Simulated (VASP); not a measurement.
Crystal: SiGe3.

```
CELL_PARAMETERS angstrom
2.95590 0.00000 0.00000
0.00000 2.95590 0.00000
0.00000 0.00000 8.36055
ATOMIC_POSITIONS crystal
Si 0.50000 0.50000 0.50000
Ge 0.00000 0.00000 0.75000
Ge 0.50000 0.50000 0.00000
Ge 0.00000 0.00000 0.25000
```

* Program: VASP 6.6.1
* Task: relaxation of cell and atoms
* Functional: PBE
* Potentials or basis: VASP PAW PBE potentials, release 64 (Si, Ge_d)
* Cutoff: 600 eV
* k mesh: 6 × 6 × 2
* Occupations: gaussian, width 0.1 eV
* Spin: no spin polarisation

At the start: pressure 1.3 GPa; volume 18.26 Å³/atom.

**Question.** Where does the relaxation end?

**Answer.** Over 11 steps the energy falls by 39.5 meV/atom and the volume is 18.55 Å³/atom (+1.6 %); space group P4/mmm (No. 123, to 0.1 Å) before and after.

Step by step:
| step | energy change (eV) | largest force (eV/Å) | pressure (GPa) | volume (Å³) |
| --- | --- | --- | --- | --- |
| 1 | 0.0000 | 0.5277 | 1.28 | 73.05 |
| 2 | -0.0341 | 0.4618 | -0.16 | 74.60 |
| 3 | -0.0487 | 0.3231 | -2.21 | 76.97 |
| 4 | -0.0707 | 0.2857 | -2.28 | 76.56 |
| 5 | -0.1266 | 0.1599 | -1.44 | 75.34 |
| 6 | -0.1217 | 0.2216 | 1.50 | 72.87 |
| 7 | -0.1484 | 0.0782 | -0.25 | 74.24 |
| 8 | -0.1485 | 0.0615 | -0.15 | 74.16 |
| 9 | -0.1531 | 0.0493 | 0.09 | 73.91 |
| 10 | -0.1557 | 0.0017 | 0.76 | 73.52 |
| 11 | -0.1582 | 0.0015 | 0.25 | 74.21 |

Final structure:
```yaml
crystal:
  lattice:
    - [2.93529, 0.00000, 0.00000]
    - [0.00000, 2.93529, 0.00000]
    - [0.00000, 0.00000, 8.61311]
  atoms:
    - { symbol: Si, position: [0.50000, 0.50000, 0.50000] }
    - { symbol: Ge, position: [0.00000, 0.00000, 0.72109] }
    - { symbol: Ge, position: [0.50000, 0.50000, 0.00000] }
    - { symbol: Ge, position: [0.00000, 0.00000, 0.27891] }
```

Caveat: the k points lie up to 0.36 Å⁻¹ apart in the final cell; the highest band isn't always empty, so the run may have too few bands.

Time and hardware: the PBE cell relaxation behind this (4 atoms in its input) took 2.8 min (wall time) on one MPI rank of Intel Xeon 6975P-C (Granite Rapids). Command: `mpirun -np 1 vasp_std > vasp.out`. The host was shared with other jobs, which can slow a run.

Follow-up:

The output of the VASP run above holds a warning:

```
Your highest band is occupied at some k-points! Unless you are
performing a calculation for an insulator or semiconductor, without
unoccupied bands, you have included TOO FEW BANDS!! Please increase
the parameter NBANDS in file INCAR to ensure that the highest band
is unoccupied at all k-points. It is always recommended to include
a few unoccupied bands to accelerate the convergence of
molecular-dynamics runs (even for insulators or semiconductors),
since the presence of unoccupied bands improves wavefunction
prediction and helps to suppress 'band-crossings'.
```

With 27 bands the highest one wasn't always empty. A run without an empty band can't tell whether further states should be occupied, and if they should, its results are off.

So the calculation was run again with this line in the INCAR, all else as before:

```
NBANDS = 38
```

The warning no longer appears.

|  | first run | second run |
| --- | --- | --- |
| relaxed volume per atom (Å³) | 18.55 | 18.64 |
| relaxed length of the first cell vector (Å) | 2.935 | 2.939 |
| relaxed length of the third cell vector (Å) | 8.613 | 8.635 |

Here the values hardly move, which could only be known by checking.

Both runs used VASP 6.6.1, the later one in a build with local bug fixes. The second took 5.8 min on one core of an Intel Xeon 6975P-C, on a shared host.
